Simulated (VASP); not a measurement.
Crystal: Mg8H.

```
CELL_PARAMETERS angstrom
-3.61457 3.61457 3.51368
3.61457 -3.61457 3.51368
3.61457 3.61457 -3.51368
ATOMIC_POSITIONS crystal
Mg 0.00000 0.00000 0.00000
Mg 0.00000 0.00000 0.50000
Mg 0.00000 0.50000 0.00000
Mg 0.00000 0.50000 0.50000
Mg 0.50000 0.00000 0.00000
Mg 0.50000 0.00000 0.50000
Mg 0.50000 0.50000 0.00000
Mg 0.50000 0.50000 0.50000
H 0.12500 0.25000 0.37500
```

```yaml
Program: VASP 6.6.1
Task: relaxation of cell and atoms
Functional: PBE
Potentials_or_basis: VASP PAW PBE potentials, release 64 (Mg, H)
Cutoff: 600 eV
k_mesh: 4 × 4 × 4
Occupations: gaussian, width 0.1 eV
Spin: no spin polarisation
```

At the start: pressure 0.5 GPa; volume 20.40 Å³/atom.

Where does the relaxation end?

Over 31 steps the energy falls by 27.9 meV/atom and the volume is 20.76 Å³/atom (+1.8 %); space group Imm2 (No. 44, to 0.05 Å).

Step by step:
```tsv
step	energy change (eV)	largest force (eV/Å)	pressure (GPa)	volume (Å³)
1	0.0000	0.1959	0.48	183.63
2	-0.0169	0.1177	0.13	185.27
3	-0.0296	0.0679	-0.54	188.68
4	-0.0419	0.0995	-0.26	187.39
5	-0.0460	0.1311	0.00	186.22
6	-0.0508	0.0912	0.05	186.03
7	-0.0546	0.0800	0.18	185.64
8	-0.0587	0.0780	-0.02	186.71
9	-0.0629	0.1026	-0.57	189.74
10	-0.0643	0.1046	-0.57	189.79
11	-0.0686	0.1102	-0.60	189.93
12	-0.0771	0.1207	-0.64	190.22
13	-0.0936	0.1373	-0.71	190.78
14	-0.1163	0.1481	-0.82	191.91
15	-0.1406	0.1279	-0.03	187.74
16	-0.1424	0.1248	0.26	186.34
17	-0.1507	0.0870	0.19	186.71
18	-0.1561	0.1361	0.05	187.59
19	-0.1567	0.1038	0.08	187.37
20	-0.1682	0.1282	-0.08	188.32
21	-0.1830	0.1779	-0.42	190.22
22	-0.1910	0.1764	-0.33	189.74
23	-0.2035	0.1768	-0.06	188.25
24	-0.2148	0.1472	0.01	187.76
25	-0.2305	0.1244	0.26	186.32
26	-0.2360	0.1194	-0.01	187.63
27	-0.2384	0.1128	-0.35	189.37
28	-0.2424	0.0894	-0.27	188.95
29	-0.2476	0.0798	-0.02	187.67
30	-0.2500	0.0497	0.03	187.36
31	-0.2514	0.0121	0.12	186.87
```

Final structure:
```
CELL_PARAMETERS angstrom
-3.78758 3.81453 3.23355
3.78758 -3.81453 3.23355
3.78758 3.81453 -3.23355
ATOMIC_POSITIONS crystal
Mg 0.98877 0.04104 0.02981
Mg 0.04009 0.99569 0.54440
Mg 0.95671 0.50333 0.95338
Mg 0.98877 0.45896 0.44773
Mg 0.45005 0.99667 0.95338
Mg 0.50041 0.95549 0.45590
Mg 0.50041 0.54451 0.04493
Mg 0.54871 0.50431 0.54440
H 0.15108 0.25000 0.40108
```

The PBE cell relaxation behind this (9 atoms in its input) took 9.7 min on one MPI rank of Intel Xeon 6975P-C (Granite Rapids). The command was `mpirun -np 1 vasp_std > vasp.out`. The host was shared with other jobs.

Follow-up:

The output of the VASP run above holds a warning:

```
Your highest band is occupied at some k-points! Unless you are
performing a calculation for an insulator or semiconductor, without
unoccupied bands, you have included TOO FEW BANDS!! Please increase
the parameter NBANDS in file INCAR to ensure that the highest band
is unoccupied at all k-points. It is always recommended to include
a few unoccupied bands to accelerate the convergence of
molecular-dynamics runs (even for insulators or semiconductors),
since the presence of unoccupied bands improves wavefunction
prediction and helps to suppress 'band-crossings'.
```

With 13 bands the highest one wasn't always empty. A run without an empty band can't tell whether further states should be occupied, and if they should, its results are off.

The run was repeated with this line in the INCAR, and nothing else changed:

```
NBANDS = 19
```

The warning no longer appears.

|  | first run | second run |
| --- | --- | --- |
| relaxed volume per atom (Å³) | 20.76 | 20.82 |

Here the values hardly move, which could only be known by checking.

Both runs used VASP 6.6.1, the later one in a build with local bug fixes. The second took 12 min on one core of an Intel Xeon 6975P-C, on a shared host.
